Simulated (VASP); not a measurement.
# Al8N in VASP: settings compared

Al8N is run at these levels: PBE, PBE+D4; tasks: relaxation of the atoms, single point.

All numbers are computed with VASP 6.6.1; they aren't measurements. Logs are shortened: lines on timing, memory, paths and dates and some standing lists are left out, and cuts for length are marked.

**1. The cell of the first run**

The cell holds a slab with vacuum, 9 atoms: a = 2.854 Å, b = 2.854 Å, c = 31.975 Å, α = 90.00°, β = 90.00°, γ = 120.00°.

**2. Relaxation of the atoms, PBE**

The input, INCAR:

```
ALGO = Normal
DIPOL = 0.5 0.5 0.416
EDIFF = 1E-6
EDIFFG = -0.025
ENCUT = 520
GGA = PE
IBRION = 2
IDIPOL = 3
ISIF = 2
ISMEAR = 0
LASPH = True
LCHARG = False
LDIPOL = True
LREAL = False
LWAVE = False
NELM = 80
NSW = 36
PREC = Accurate
SIGMA = 0.1
```

The input, KPOINTS:

```
k-points
0
Gamma
  9 9 1
```

The input, POSCAR:

```
Al8N
1.0
    2.8535431553      0.0000000000      0.0000000000
   -1.4267715776      2.4712408633      0.0000000000
    0.0000000000      0.0000000000     31.9749291745
Al N
8 1
Selective dynamics
Direct
    0.3333333333      0.6666666667      0.1250980097  F F F
    0.0000000000      0.0000000000      0.1984481219  F F F
    0.6666666667      0.3333333333      0.2717982342  F F F
    0.0000000000      0.0000000000      0.3451483464  F F F
    0.3333333333      0.6666666667      0.4179223923  F F F
    0.0000000000      0.0000000000      0.4916598226  F F F
    0.6666666667      0.3333333333      0.5654146322  F F F
    0.0000000000      0.0000000000      0.6403432221  F F F
    0.3333333333      0.1666666667      0.6880077390  F F T
```

Potentials or basis: VASP PAW PBE potentials, release 64 (Al, N).

Started as:

```console
$ cat potpaw_PBE.64/Al/POTCAR potpaw_PBE.64/N/POTCAR > POTCAR
$ mpirun -np 1 vasp_std > vasp.out
```

OUTCAR:

```text
EDIFF = 1E-6
   EDIFFG = -0.025
   ENCUT = 520
   GGA = PE
   IBRION = 2
   ISIF = 2
   ISMEAR = 0
   LASPH = True
   LREAL = False
   NELM = 80
   NSW = 36
   PREC = Accurate

 ion  position               nearest neighbor table
   1  0.333  0.667  0.125-   2 2.87   2 2.87   2 2.87
   2  0.000  0.000  0.198-   1 2.87   1 2.87   1 2.87   3 2.87   3 2.87   3 2.87
   3  0.667  0.333  0.272-   4 2.87   4 2.87   4 2.87   2 2.87   2 2.87   2 2.87
   4  0.000  0.000  0.345-   5 2.85   5 2.85   5 2.85   3 2.87   3 2.87   3 2.87
   5  0.333  0.667  0.418-   4 2.85   4 2.85   4 2.85   6 2.88   6 2.88   6 2.88
   6  0.000  0.000  0.492-   5 2.88   5 2.88   5 2.88   7 2.88   7 2.88   7 2.88
   7  0.667  0.333  0.565-   6 2.88   6 2.88   6 2.88   8 2.91   8 2.91   8 2.91
   8  0.000  0.000  0.640-   9 1.73   7 2.91   7 2.91   7 2.91
   9  0.333  0.167  0.688-   8 1.73

  LATTYP: Found a hexagonal cell.
 ALAT       =     2.8535431553
 C/A-ratio  =    11.2053427736

  Lattice vectors:

 A1 = (   2.8535431553,   0.0000000000,   0.0000000000)
 A2 = (  -1.4267715776,   2.4712408633,   0.0000000000)
 A3 = (   0.0000000000,   0.0000000000,  31.9749291745)

Analysis of symmetry for initial positions (statically):
=====================================================================
 Subroutine PRICEL returns:
 Original cell was already a primitive cell.

 Routine SETGRP: Setting up the symmetry group for a
 hexagonal supercell.

 Subroutine GETGRP returns: Found  2 space group operations
 (whereof  2 operations were pure point group operations)
 out of a pool of 24 trial point group operations.

The static configuration has the point symmetry C_1h.

Analysis of symmetry for dynamics (positions and initial velocities):
=====================================================================
 Subroutine PRICEL returns:
 Original cell was already a primitive cell.

 Routine SETGRP: Setting up the symmetry group for a
 hexagonal supercell.

 Subroutine GETGRP returns: Found  2 space group operations
 (whereof  2 operations were pure point group operations)
 out of a pool of 24 trial point group operations.

The dynamic configuration has the point symmetry C_1h.

Analysis of constrained symmetry for selective dynamics:
=====================================================================
 Subroutine PRICEL returns:
 Original cell was already a primitive cell.

 Routine SETGRP: Setting up the symmetry group for a
 hexagonal supercell.

 Subroutine GETGRP returns: Found  2 space group operations
 (whereof  2 operations were pure point group operations)
 out of a pool of 24 trial point group operations.

The constrained configuration has the point symmetry C_1h.

 Subroutine INISYM returns: Found  2 space group operations
 (whereof  2 operations are pure point group operations),
 and found     1 'primitive' translations

----------------------------------------------------------------------------------------

                                     Primitive cell

  volume of cell :     225.4806

  direct lattice vectors                    reciprocal lattice vectors
     2.853543155  0.000000000  0.000000000     0.350441520  0.202327506  0.000000000
    -1.426771578  2.471240863  0.000000000     0.000000000  0.404655012  0.000000000
     0.000000000  0.000000000 31.974929175     0.000000000  0.000000000  0.031274502

  length of vectors
     2.853543155  2.853543155 31.974929175     0.404655012  0.404655012  0.031274502

  position of ions in fractional coordinates (direct lattice)
     0.333333333  0.666666667  0.125098010
     0.000000000  0.000000000  0.198448122
     0.666666667  0.333333333  0.271798234
     0.000000000  0.000000000  0.345148346
     0.333333333  0.666666667  0.417922392
     0.000000000  0.000000000  0.491659823
     0.666666667  0.333333333  0.565414632
     0.000000000  0.000000000  0.640343222
     0.333333333  0.166666667  0.688007739

  ion indices of the primitive-cell ions
   primitive index   ion index
                 1           1
                 2           2
                 3           3
                 4           4
                 5           5
                 6           6
                 7           7
                 8           8
                 9           9

----------------------------------------------------------------------------------------

 KPOINTS: k-points

Automatic generation of k-mesh.
 Grid dimensions read from file:
 generate k-points for:    9    9    1

 Generating k-lattice:

  Cartesian coordinates                     Fractional coordinates (reciprocal lattice)
     0.038937947  0.022480834  0.000000000     0.111111111 -0.000000000  0.000000000
     0.000000000  0.044961668  0.000000000     0.000000000  0.111111111  0.000000000
     0.000000000  0.000000000  0.031274502     0.000000000  0.000000000  1.000000000

  Length of vectors
     0.044961668  0.044961668  0.031274502

  Shift w.r.t. Gamma in fractional coordinates (k-lattice)
     0.000000000  0.000000000  0.000000000

 Subroutine IBZKPT returns following result:
 ===========================================

 Found     25 irreducible k-points:

 Following reciprocal coordinates:
            Coordinates               Weight
  0.000000  0.000000  0.000000      1.000000
  0.111111  0.000000  0.000000      2.000000
  0.000000  0.111111  0.000000      4.000000
  0.222222  0.000000  0.000000      2.000000
  0.000000  0.222222  0.000000      4.000000
  0.333333  0.000000  0.000000      2.000000
[... 16 lines left out ...]
 -0.222222 -0.444444  0.000000      4.000000
  0.444444  0.333333  0.000000      4.000000
   k-points           NKPTS =     25   k-points in BZ     NKDIM =     25   number of bands    NBANDS=     19
   number of dos      NEDOS =    301   number of ions     NIONS =      9
   total plane-waves  NPLWV = 138240
   dimension x,y,z NGX =    24 NGY =   24 NGZ =  240
   dimension x,y,z NGXF=    48 NGYF=   48 NGZF=  480
   ions per type =               8   1
   NGX,Y,Z   is equivalent  to a cutoff of  13.98, 13.98, 12.48 a.u.
   NGXF,Y,Z  is equivalent  to a cutoff of  27.96, 27.96, 24.96 a.u.
 SYSTEM =  unknown system
   PREC   = accura    normal or accurate (medium, high low for compatibility)
   ISTART =      0    job   : 0-new  1-cont  2-samecut
   ICHARG =      2    charge: 1-file 2-atom 10-const
   ISPIN  =      1    spin polarized calculation?
   LNONCOLLINEAR =      F non collinear calculations
   LSORBIT =      F    spin-orbit coupling
   LASPH  =      T    aspherical Exc in radial PAW
   ENCUT  =  520.0 eV  38.22 Ry    6.18 a.u.   5.31  5.31 59.45*2*pi/ulx,y,z
   NELM   =     80;   NELMIN=  2; NELMDL= -5     # of ELM steps
   EDIFF  = 0.1E-05   stopping-criterion for ELM
   LREAL  =      F    real-space projection
   EDIFFG = -.3E-01   stopping-criterion for IOM
   NSW    =     36    number of steps for IOM
   IBRION =      2    ionic relax: 0-MD 1-quasi-New 2-CG
   NFREE  =      1    steps in history (QN), initial steepest desc. (CG)
   ISIF   =      2    stress and relaxation
   ISYM   =      2    0-nonsym 1-usesym 2-fastsym
   POTIM  = 0.5000    time-step for ionic-motion
   TEBEG  =    0.0;   TEEND  =   0.0 temperature during run
   PSTRESS=    0.0 pullay stress
   NELECT =      29.0000    total number of electrons
   NUPDOWN=      -1.0000    fix difference up-down
   EMIN   =  10.00;   EMAX   =-10.00  energy-range for DOS
   EFERMI =   0.00;   METHOD = LEGACY
   ISMEAR =     0;   SIGMA  =   0.10  broadening in eV -4-tet -1-fermi 0-gaus
   EFERMI_NEDOS =   21; number of points for ismear=-14 and -15
   IALGO  =     38    algorithm
   IMIX   =      4    mixing-type and parameters
     AMIX     =   0.40;   BMIX     =  1.00
     AMIX_MAG =   1.60;   BMIX_MAG =  1.00
  volume/ion in A,a.u.               =      25.05       169.07
  Fermi-wavevector in a.u.,A,eV,Ry     =   0.826363  1.561601  9.291101  0.682877
  Thomas-Fermi vector in A             =   1.938382
   LORBIT       =      0    0 simple, 1 ext, 2 COOP (PROOUT), +10 PAW based schemes
   GGA     = PE    functional components
   LHFCALC =     F    Hartree Fock is set to
   AEXX    =    0.0000 exact exchange contribution
   IVDW    =     0    specifies the selected vdW correction
   LEPSILON=     F    determine dielectric tensor
   LRPA    =     F    only Hartree local field effects (RPA)
 conjugate gradient relaxation of ions
 non-spin polarized calculation
 Gauss-broadening in eV      SIGMA  =   0.10
  energy-cutoff  :      520.00
  volume of cell :      225.48
 maximum number of plane-waves:      6109
 NGX is ok and might be reduce to    24

 dipolmoment           0.000000      0.000000     -0.037064 electrons x Angstroem

--------------------------------------- Ionic step        1  -------------------------------------------

 number of electron      28.9999999 magnetization

 Free energy of the ion-electron system (eV)
  ---------------------------------------------------
  ext. energy  EPLUGINS =         0.00000000
  ---------------------------------------------------
  free energy    TOTEN  =       -34.39084891 eV

  energy without entropy =      -34.36171090  energy(sigma->0) =      -34.37627991

------------------------ aborting loop because EDIFF is reached ----------------------------------------

  FORCE on cell =-STRESS in cart. coord.  units (eV):
  Direction    XX          YY          ZZ          XY          YZ          ZX
  --------------------------------------------------------------------------------------
  -------------------------------------------------------------------------------------
  Total       -0.4821234     -1.1334738      1.0035698      0.5640860      1.5705606      2.7202905
  in kB       -3.4257816     -8.0540245      7.1309770      4.0081759     11.1597937     19.3293278
  external PRESSURE =      -1.4496097 kB  Pullay stress =       0.0000000 kB
[... 73 lines left out ...]
--------------------------------------- Ionic step        3  -------------------------------------------

 number of electron      28.9999999 magnetization

 dipolmoment           0.000000      0.000000      0.166660 electrons x Angstroem

 Free energy of the ion-electron system (eV)
  ---------------------------------------------------
  ext. energy  EPLUGINS =         0.00000000
  ---------------------------------------------------
  free energy    TOTEN  =       -34.41049537 eV

  energy without entropy =      -34.38344398  energy(sigma->0) =      -34.39696968

 E-fermi :   2.3561     XC(G=0):  -6.8984

 val. band max:        2.3523136971   @ k =  -0.2222   0.4444   0.0000
 cond. band min:       2.3634326994   @ k =   0.0000   0.4444   0.0000
 fundamental gap:      0.0111190023
 Fermi energy:         2.3560970086

 k-point     1 :       0.0000    0.0000    0.0000
  band No.  band energies     occupation
      1     -11.9060      2.00000
      2      -8.6532      2.00000
      3      -8.3190      2.00000
      4      -7.8223      2.00000
      5      -7.0816      2.00000
      6      -6.2158      2.00000
[... 505 lines left out ...]
      6      -1.2175      2.00000
[... 11 lines left out ...]
     18       2.3685      0.86104
     19       2.8504      0.00000

 [... further k-points ...]

------------------------ aborting loop because EDIFF is reached ----------------------------------------

 vacuum level on the upper side and lower side of the slab       (xc-potential included)         2.095        -2.124

  FORCE on cell =-STRESS in cart. coord.  units (eV):
  Direction    XX          YY          ZZ          XY          YZ          ZX
  --------------------------------------------------------------------------------------
  -------------------------------------------------------------------------------------
  Total       -0.9802373     -1.3770346     -0.2704342      0.3436366      1.1542831      1.9992768
  in kB       -6.9651853     -9.7846730     -1.9216005      2.4417480      8.2018877     14.2060845
  external PRESSURE =      -6.2238196 kB  Pullay stress =       0.0000000 kB
[... 24 lines left out ...]
  FREE ENERGIE OF THE ION-ELECTRON SYSTEM (eV)
  ---------------------------------------------------
  free  energy   TOTEN  =       -34.4104953731 eV

  energy  without entropy=      -34.3834439787  energy(sigma->0) =      -34.39696968

 reached required accuracy - stopping structural energy minimisation

 vacuum level on the upper side and lower side of the slab        10.675         6.390
```

Wall time 11 min (1 thread of Intel Xeon 8259CL, shared host); peak memory 0.43 GiB.

Results:

```yaml
Free_energy: -34.4105 eV
Energy_gained_by_relaxing: 2.2 meV/atom
Ionic_steps: 3
```

Step by step:
```
step  energy change (eV)  largest force on free atoms (eV/Å)  pressure (GPa)
   1              0.0000                              0.8374           -0.14
   2             -0.0192                              0.1357           -0.55
   3             -0.0196                              0.0135           -0.62
```

Final structure:
```
Al N
1.0
     2.85354    0.00000    0.00000
    -1.42677    2.47124    0.00000
     0.00000    0.00000   31.97493
Al N
8 1
Direct
  0.33333 0.66667 0.12510
  0.00000 0.00000 0.19845
  0.66667 0.33333 0.27180
  0.00000 0.00000 0.34515
  0.33333 0.66667 0.41792
  0.00000 0.00000 0.49166
  0.66667 0.33333 0.56541
  0.00000 0.00000 0.64034
  0.33333 0.16667 0.68955
```

Caveat: the highest band isn't always empty, so the run may have too few bands.

[end of part 1 of 2]

A second look at the settings:

There is a warning in the output of one of the VASP runs behind these results (Al8N, PBE, 9×9×1 mesh):

```
Your highest band is occupied at some k-points! Unless you are
performing a calculation for an insulator or semiconductor, without
unoccupied bands, you have included TOO FEW BANDS!! Please increase
the parameter NBANDS in file INCAR to ensure that the highest band
is unoccupied at all k-points. It is always recommended to include
a few unoccupied bands to accelerate the convergence of
molecular-dynamics runs (even for insulators or semiconductors),
since the presence of unoccupied bands improves wavefunction
prediction and helps to suppress 'band-crossings'.
```

With 19 bands the highest one wasn't always empty. A run without an empty band can't tell whether further states should be occupied, and if they should, its results are off.

The run was repeated with this line in the INCAR, all else as before:

```
NBANDS = 27
```

The warning no longer appears.

|  | first run | second run |
| --- | --- | --- |
| energy per atom, σ → 0 (eV) | -3.8219 | -3.8219 |
| pressure (GPa) | -0.62 | -0.61 |

Here the values hardly move, which could only be known by checking.

Both runs used VASP 6.6.1, the later one in a build with local bug fixes. The second took 7.5 min on one core of an Intel Xeon 6975P-C, on a shared host.
